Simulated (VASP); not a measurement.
The system is Si3Sb.

```
Si Sb
1.0
     4.13875    0.00000    0.00000
     0.00000    4.13875    0.00000
     0.00000    0.00000    4.13875
Si Sb
3 1
Direct
  0.00000 0.50000 0.50000
  0.50000 0.00000 0.50000
  0.50000 0.50000 0.00000
  0.00000 0.00000 0.00000
```

| Property | Result |
| --- | --- |
| Program | VASP 6.6.1 |
| Task | relaxation of cell and atoms |
| Functional | PBE |
| Potentials or basis | VASP PAW PBE potentials, release 64 (Si, Sb) |
| Cutoff | 600 eV |
| k mesh | 4 × 4 × 4 |
| Occupations | gaussian, width 0.1 eV |
| Spin | no spin polarisation |

At the start: pressure 5.2 GPa; volume 17.72 Å³/atom.

Question: How do energy, volume and symmetry change on relaxing?

Answer: Over 3 steps the energy falls by 16.4 meV/atom and the volume is 18.79 Å³/atom (+6.0 %); space group Pm-3m (No. 221, to 0.05 Å).

Step by step:
```
step  energy change (eV)  largest force (eV/Å)  pressure (GPa)  volume (Å³)
   1              0.0000                0.0000            5.19        70.89
   2             -0.0554                0.0000           -1.75        76.95
   3             -0.0655                0.0000            0.01        75.15
```

Final structure:
```
Si Sb
1.0
     4.21989    0.00000    0.00000
     0.00000    4.21989    0.00000
     0.00000    0.00000    4.21989
Si Sb
3 1
Direct
  0.00000 0.50000 0.50000
  0.50000 0.00000 0.50000
  0.50000 0.50000 0.00000
  0.00000 0.00000 0.00000
```

Caveat: the k points lie up to 0.37 Å⁻¹ apart in the final cell.

Run time: the PBE cell relaxation behind this (4 atoms in its input) took 18 s on one MPI rank of Intel Xeon Platinum 8488C (Sapphire Rapids). Command: `mpirun -np 1 vasp_std > vasp.out`. The host was shared, so the time is rough.

Checking the settings:

The output of the VASP run above holds a warning:

```
Your highest band is occupied at some k-points! Unless you are
performing a calculation for an insulator or semiconductor, without
unoccupied bands, you have included TOO FEW BANDS!! Please increase
the parameter NBANDS in file INCAR to ensure that the highest band
is unoccupied at all k-points. It is always recommended to include
a few unoccupied bands to accelerate the convergence of
molecular-dynamics runs (even for insulators or semiconductors),
since the presence of unoccupied bands improves wavefunction
prediction and helps to suppress 'band-crossings'.
```

With 12 bands the highest one wasn't always empty. A run without an empty band can't tell whether further states should be occupied, and if they should, its results are off.

The run was repeated with this line in the INCAR, all else as before:

```
NBANDS = 18
```

The warning no longer appears.

|  | first run | second run |
| --- | --- | --- |
| relaxed volume per atom (Å³) | 18.79 | 18.79 |
| relaxed length of the first cell vector (Å) | 4.220 | 4.220 |

Here the values hardly move, which could only be known by checking.

Both runs used VASP 6.6.1, the later one in a build with local bug fixes. The second took 32 s on one core of an Intel Xeon Platinum 8375C, on a shared host.
